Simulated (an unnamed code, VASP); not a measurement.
# C (Diamond): VASP beside the unnamed code, part 2 of 2

Aim: how closely do two programs agree when they are given the same cell, functional and k mesh? The cell is taken from a series of runs on this material, whose earlier steps may have relaxed, scaled, displaced or heated it; both programs get it as it stands.

VASP 6.6.1 and the unnamed code.

So far: The structure; VASP: G0W0 gap, PBE0 form with 10 % exact exchange with an exact-exchange share of 0.1.

**3. The unnamed code: G0W0 gap, PBE0 form with 10 % exact exchange with an exact-exchange share of 0.1**

Level of this step: the unnamed code beside VASP: G0W0 on Kohn-Sham DFT, plane waves, PBE0 form with 10 % exact exchange (unnamed code).

The unnamed code runs on its PAW soft_1 files.

The same cell, functional and mesh now go to the unnamed code, which takes its cutoff from its data sets.

input.yaml reads:

```yaml
crystal:
  lattice:
    - [0.0, 1.78337, 1.78337]
    - [1.78337, 0.0, 1.78337]
    - [1.78337, 1.78337, 0.0]
  atoms:
    - { symbol: C, position: [0.0, 0.0, 0.0] }
    - { symbol: C, position: [0.25, 0.25, 0.25] }
kpoints:
  mp_grid: { grid: [10, 10, 10] }
hamiltonian:
  xc: { exchange: pbe, correlation: pbe, exx: { coeff: 0.1 } }
  pseudopotentials: { kind: paw, paw: { folder: soft_1 } }
scf:
  occupations: { method: fixed }
gw:
  n_empty_bands: 47
  ecut_chi: 150.0
  qp_bands: [v2, c2]
  qp_kpoints: band_edges
  screening: { model: contour_deformation }
```

On the command line:

```console
$ dft run input.yaml --threads 3 --pin off --max-ram 92160MiB --backend cuda --events-out ev --progress --plain --runs-dir out --devices 1 --max-vram 13GiB
```

Numbers of over 12 decimals in the logs are rounded to 6 here.

Output:

```text
GPUs: using 1 of 1 available (devices: 1).
Engine: dft, x86_64-unknown-linux-gnu
Pseudopotentials: kind: paw
Pseudopotential: C, paw, valence charge 4, recommended cutoff 420 eV (normal), soft_1/C.paw
Functional definition: unnamed
  parameter a_1 = 0.1
  exchange = (1 - a_1)*pbe_x + a_1*exact_x
  correlation = pbe_c
davidson cushion auto → on  (no smearing: the cushion is to keep the highest requested band from converging to the state above it; pin scf.eigensolver.cushion to override)
device memory: the entry about to start is reckoned to put 0.5 GiB on a device that reports 57.0 GiB free (of which the cap on the GPU budget leaves the run 13.0 GiB)
GPU FFT provider: cuFFT
GPU libraries: cuBLAS 13.8.2, cuFFT 12.4.0, cuSOLVER 12.3.4
Crystal: 2 atoms, lattice volume = 11.344 Å³
Basis set: ecut = 420 eV, 229 PW (Γ)
Bands: 8, of which v1, the nominal top of the filled ones, is band 4 counted from 1 (3 counted from 0)
Symmetry: 48 space group operations
Space group: Fd-3m (ITA 227), of the structure as read, at distance tolerance 2.2e-5 Å
k-points: 47 of 1000
Non-local potential: C, projectors of the file, l = 0: 2, l = 1: 2, l = 2: 1
PAW form: soft (Blöchl's): semilocal exchange-correlation on the pseudo side does not see the compensation charge
PAW frozen core: C, regenerated for the run's functional, and the local potential with it (the file was generated under x = pbe(κ = 0.804, μ = 0.219515), c = pbe(β = 0.066725))
PAW one-centre angular grid: C, 110 points (default); XC on 64 Gauss nodes
Initial density: superposition of atomic densities (chi_scale 0.1, normalization cell)
Initial wavefunctions: pseudopotential atomic-orbital guess
GPU buffer pool allocated for 5832 grid points (all kernels)
GPU transforms: local potential and band sums: pruned to the plane-wave sphere, on 18×18×18
Functional: x = pbe(κ = 0.804, μ = 0.219515), c = pbe(β = 0.066725), warm-up for x = 0.9 pbe(κ = 0.804, μ = 0.219515) + 0.1 exact, c = pbe(β = 0.066725)
SCF iter   1: F=—  HF=-502.166372 eV  |F-HF|=—  |Δ(HF+E_count)|=         —  Δρ=1.39e-1  dr2=1.55e0  ethr=1.00e-1  ⟨swp⟩=3.7  Hψ=1356  notcnv=0
preconditioner: auto → none  [insulator: Δε(μ)=4.847 eV  Ē_g=19.618 eV  n_scr=0 (ndim 8)  ℏωp=31.2 eV  f_vac=0.000]
SCF iter   2: F=—  HF=-501.665458 eV  |F-HF|=—  |Δ(HF+E_count)|=   5.01e-1  Δρ=5.58e-2  dr2=2.19e-1  ethr=1.93e-2  ⟨swp⟩=2.0  Hψ=940  notcnv=0
iter 3 solved again at ethr=1.57e-5 eV; its pass at ethr=2.73e-3 eV (dr2=1.26e-3 eV) is discarded
SCF iter   3: F=-501.614394 eV  HF=-501.613844 eV  |F-HF|=5.50e-4  |Δ(HF+E_count)|=   5.16e-2  Δρ=5.60e-3  dr2=1.15e-3  ethr=1.57e-5  ⟨swp⟩=3.0  Hψ=2119  notcnv=0
SCF 1 stopped early in 3 iterations: F = -501.614394 eV  dr2 = 1.15e-3
  greatest PAW one-centre occupation: 0.647 electrons in one spin orbital (limit 2), on the C atom at site 1 (counted from 0), in its partial waves of l = 0
device memory: the entry about to start is reckoned to put 1.3 GiB on a device that reports 56.4 GiB free (of which the cap on the GPU budget leaves the run 13.0 GiB)
GPU FFT provider: cuFFT
GPU libraries: cuBLAS 13.8.2, cuFFT 12.4.0, cuSOLVER 12.3.4
Initial density: handed on by an earlier stage of this run
Initial wavefunctions: those handed on with the density
GPU buffer pool allocated for 5832 grid points (all kernels)
GPU transforms: local potential and band sums: pruned to the plane-wave sphere, on 18×18×18
Functional: x = 0.9 pbe(κ = 0.804, μ = 0.219515) + 0.1 exact, c = pbe(β = 0.066725)
Exchange kernel: α = 0.1000, full range, Wigner–Seitz truncation, v(0) = 17501.7596 eV·Å³, q-mesh 10×10×10, nearest image of the exchange supercell L = 25.22 Å, pair-density grid 12×12×12, without the augmentation charges, whose exchange is taken in its separable form by FFT convolution over the k-point mesh (sized by the pseudopotential files, 15×15×15 at the most), smooth part of the exact exchange by density-matrix convolution in up to 1.52 GiB of GPU memory as planned if the GPU has room (build and FFT work areas not counted)
Frozen-core exchange: fock
SCF iter   1: F=—  HF=-501.711037 eV  |F-HF|=—  |Δ(HF+E_count)|=         —  Δρ=9.38e-3  dr2=3.42e-3  ethr=1.43e-4  ⟨swp⟩=3.9  Hψ=1422  notcnv=0
preconditioner: auto → none  [insulator: Δε(μ)=4.898 eV  Ē_g=20.980 eV  n_scr=0 (ndim 8)  ℏωp=31.2 eV  f_vac=0.000]
SCF iter   2: F=—  HF=-501.710793 eV  |F-HF|=—  |Δ(HF+E_count)|=   2.43e-4  Δρ=4.41e-3  dr2=9.88e-4  ethr=3.89e-5  ⟨swp⟩=2.0  Hψ=940  notcnv=0
SCF iter   3: F=—  HF=-501.710815 eV  |F-HF|=—  |Δ(HF+E_count)|=   2.17e-5  Δρ=1.06e-4  dr2=5.80e-6  ethr=8.46e-6  ⟨swp⟩=2.1  Hψ=947  notcnv=0
SCF iter   4: F=—  HF=-501.711015 eV  |F-HF|=—  |Δ(HF+E_count)|=   2.00e-4  Δρ=1.15e-4  dr2=4.66e-7  ethr=4.00e-9  ⟨swp⟩=4.0  Hψ=1666  notcnv=0
SCF iter   5: F=-501.711015 eV  HF=-501.711015 eV  |F-HF|=7.17e-10  |Δ(HF+E_count)|=   1.96e-8  Δρ=2.12e-6  dr2=4.88e-9  ethr=4.00e-9  ⟨swp⟩=2.9  Hψ=985  notcnv=0
[...]
Exchange-term sweep: 33 of 47 (spin, k) points
Exchange-term sweep: 36 of 47 (spin, k) points
Exchange-term sweep: 38 of 47 (spin, k) points
Exchange-term sweep: 40 of 47 (spin, k) points
Exchange-term sweep: 43 of 47 (spin, k) points
Exchange-term sweep: 45 of 47 (spin, k) points
Exchange-term sweep: 47 of 47 (spin, k) points
G₀W₀ screening: q 1/47
[... further progress lines ...]
device memory: the entry about to start is reckoned to put 0.2 GiB on a device that reports 52.7 GiB free (of which the cap on the GPU budget leaves the run 13.0 GiB)
NSCF: frozen V_eff on 1 k-points
device memory: the entry about to start is reckoned to put 0.2 GiB on a device that reports 50.6 GiB free (of which the cap on the GPU budget leaves the run 13.0 GiB)
NSCF: frozen V_eff on 1 k-points
hybrid SCF converged: 2 outer / 7 inner (+3 warm-up), last move |dexx| = 1.71e-9 eV, tail = 2.04e-9 eV
Stability not checked: this state was not tested for a lower state beside it, because the functional holds exact exchange (a hybrid, or Hartree-Fock), whose exchange loop this test does not read (fock_operator; see scf.lower_state_search)
Free energy (F): -501.711017 eV
Frozen-core exchange: fock
Harris-Foulkes:  -501.711017 eV  (|F-HF|=3.98e-10)
Internal energy: -501.711017 eV  (E = F + TS)
E sigma→0 (E₀):  -501.711017 eV
Fermi energy:    12.960542 eV
--- Per-component energies (eV) ---
  E_band       = 28.866094
  E_kinetic    = 179.664837
  E_local      = -109.799286  (includes V_loc(G=0)·N_el)
  E_nonlocal   = 45.400006
  E_hartree    = 26.350549
  E_xc         = -86.915358
  E_vxc        = -107.304443  (∫ρ·V_xc dr)
  E_exx        = -8.637616  (= α·E_x^exact, valence–valence)
  E_paw        = -199.799061  (= ΣΔE_a)
  E_vpaw       = -14.520915  (= ΣTr[D̂ρ^β])
  E_aug_tail   = 0.000043  (compensation charges beyond the density's cutoff)
  E_ewald      = -347.961363
  E_core_change = -0.013766  (= ΣΔE_core)
  E_smearing   = -0.000000  (= −TS)
  E_closure    = 0.000000  (closes the sum)
  Σ components = -501.711017   (vs F -501.711017, Δ=0.00e0)
--- Band table (eV; the first three rows and the last of 47) ---
  k-point 0: bands = ["-9.3799", "12.9605", "12.9605", "12.9605", "19.3833", "19.3833"]
  k-point 1: bands = ["-9.0939", "11.2249", "12.4999", "12.4999", "19.9895", "19.9895"]
  k-point 2: bands = ["-8.2411", "7.8776", "11.5848", "11.5848", "21.1640", "21.1640"]
  k-point 46: bands = ["0.3455", "0.3455", "4.5241", "4.5241", "23.2324", "23.2324"]
  guard bands above this table: 2 of the run's 8 bands. The solve was not asked for them (output.publish_guard_bands: true or output.eigenvalues: true publishes all)
--- G₀W₀: contour deformation, 6 samples at zero and on the imaginary axis and 2 off it, 1000 q-points, 47 empty bands' worth ---
  eigenvalues of the whole cell's RPA ε∞ on this k-mesh (on a slab, of 1 + 4πα/V) = 5.1329, 5.1329, 5.1329; static W/v taken at q = 0 is 0.194823
  bands read: the sum over 51 bands ends inside a degenerate multiplet in 3 slots, whose members it reads at an even weight; the widest, k=30: bands 51 to 52 (counted from 1) at 1/2 each
  gw.qp_kpoints: band_edges: 16 of 47 stored k-points solved, in 1 pass; an edge of the gap read off the rows below is read off those points alone
    valence top: of the k-points left out ik 14 came nearest to being solved in a further pass, in band 4 (counted from 1, as in the quasiparticle table): it holds the edge there only if its correction is more favourable than any solved in that band by at least 0.501 eV; those differ by 0.329 eV
    conduction bottom: of the k-points left out ik 23 came nearest to being solved in a further pass, in band 5 (counted from 1, as in the quasiparticle table): it holds the edge there only if its correction is more favourable than any solved in that band by at least 0.606 eV; those differ by 0.489 eV
    ik  band        ε_KS         Σx   Σc(E_QP)       V_xc       Z   E_QP_lin       E_QP  E_QP is
     0     3     12.9605   -20.0987     1.6698   -18.1107  0.8392    12.6420    12.6424  root
     0     4     12.9605   -20.0987     1.6698   -18.1107  0.8392    12.6420    12.6424  root
     0     5     19.3833   -10.2219    -4.8675   -15.8790  0.8393    20.1752    20.1729  root
     0     6     19.3833   -10.2219    -4.8675   -15.8790  0.8393    20.1752    20.1729  root
     1     3     12.4999   -20.0857     1.7699   -17.9867  0.8381    12.1705    12.1709  root
     1     4     12.4999   -20.0857     1.7699   -17.9867  0.8381    12.1705    12.1709  root
     1     5     19.9895   -10.1811    -5.0236   -16.0094  0.8372    20.7967    20.7942  root
     1     6     19.9895   -10.1811    -5.0236   -16.0094  0.8372    20.7967    20.7942  root
     2     3     11.5848   -20.2470     2.0395   -17.8415  0.8355    11.2183    11.2188  root
     2     4     11.5848   -20.2470     2.0395   -17.8415  0.8355    11.2183    11.2188  root
     2     5     21.1640    -9.8729    -5.3793   -16.0913  0.8331    22.0063    22.0031  root
     2     6     21.1640    -9.8729    -5.3793   -16.0913  0.8331    22.0063    22.0031  root
     3     3     10.7547   -20.5069     2.3196   -17.7785  0.8327    10.3454    10.3460  root
     3     4     10.7547   -20.5069     2.3196   -17.7785  0.8327    10.3454    10.3460  root
     3     5     22.0154    -9.3969    -5.6215   -15.8620  0.8315    22.8624    22.8590  root
     3     6     22.0154    -9.3969    -5.6215   -15.8620  0.8315    22.8624    22.8590  root
     4     3     10.2163   -20.7080     2.5076   -17.7623  0.8308     9.7774     9.7781  root
     4     4     10.2163   -20.7080     2.5076   -17.7623  0.8308     9.7774     9.7781  root
     4     5     22.3098    -9.0146    -5.6684   -15.5018  0.8330    23.1319    23.1286  root
     4     6     22.3098    -9.0146    -5.6684   -15.5018  0.8330    23.1319    23.1286  root
     5     3     10.0323   -20.7810     2.5722   -17.7605  0.8301     9.5832     9.5840  root
     5     4     10.0323   -20.7810     2.5722   -17.7605  0.8301     9.5832     9.5840  root
     5     5     22.3461    -8.8795    -5.6606   -15.3452  0.8340    23.1543    23.1511  root
     5     6     22.3461    -8.8795    -5.6606   -15.3452  0.8340    23.1543    23.1511  root
[...]
43     3      5.6739   -21.0542     3.6495   -16.7836  0.8119     5.0502     5.0527  root
    43     4      5.6739   -21.0542     3.6495   -16.7836  0.8119     5.0502     5.0527  root
    43     5     19.9328    -8.8411    -5.0880   -14.3740  0.8464    20.3784    20.3776  root
    43     6     19.9328    -8.8411    -5.0880   -14.3740  0.8464    20.3784    20.3776  root
    46     3      4.5241   -20.8045     3.9013   -16.2557  0.8047     3.8733     3.8765  root
    46     4      4.5241   -20.8045     3.9013   -16.2557  0.8047     3.8733     3.8765  root
    46     5     23.2324    -8.3125    -5.7841   -14.6928  0.8332    23.8307    23.8287  root
    46     6     23.2324    -8.3125    -5.7841   -14.6928  0.8332    23.8307    23.8287  root
```

Elapsed: 67 s, on 1 × NVIDIA H100 80GB HBM3 (shared by up to 6 runs) with 3 threads of AMD EPYC 7R13 (Zen 3), shared host; peak memory 1.2 GiB.

**4. Side by side**

Known differences besides the potentials themselves: exact exchange at q = 0 is treated differently, which shows on coarse meshes; VASP keeps PBE cores, the unnamed code makes them for the functional; fixed occupations in the unnamed code, narrow Gaussian smearing in VASP; the cutoff is 420 eV in the unnamed code and 440 eV in VASP; the unnamed code integrates over frequency by contour deformation, VASP on a grid of NOMEGA points; the unnamed code's G0W0 levels solve the quasiparticle equation, VASP's are linearised. Total energies have different zeros and are not compared.

Both answers:

| quantity | unnamed code | VASP | difference |
| --- | --- | --- | --- |
| G0W0 gap on the mesh (eV) | 5.65 | 5.61 | +0.04 |
| Kohn-Sham gap under it (eV) | 4.93 | 4.92 | 0.00 |

**5. What came out**

```json
{"difference in G0W0 gap on the mesh (G0W0 gap, PBE0 form with 10 % exact exchange with an exact-exchange share of 0.1)": "0.041 eV"}
```

What this shows: The difference in G0W0 gap on the mesh is 0.041 eV (G0W0 gap, PBE0 form with 10 % exact exchange with an exact-exchange share of 0.1). Such differences can come from data sets, numerical settings and the points named under the comparisons, not from the functional's error against experiment.

[Lines on the potential files, build, host, timing and source positions are cut from VASP's logs without a mark.]

[Logs are printed without paths, hosts, clocks, repeated set-up lines and the standing remarks that a program may print on its own settings, such as how far it seeks lower states.]

[Hosts, paths, dates, database ids (printed as entryN), source tags and the programs' standing remarks are cut or masked in the printed files.]
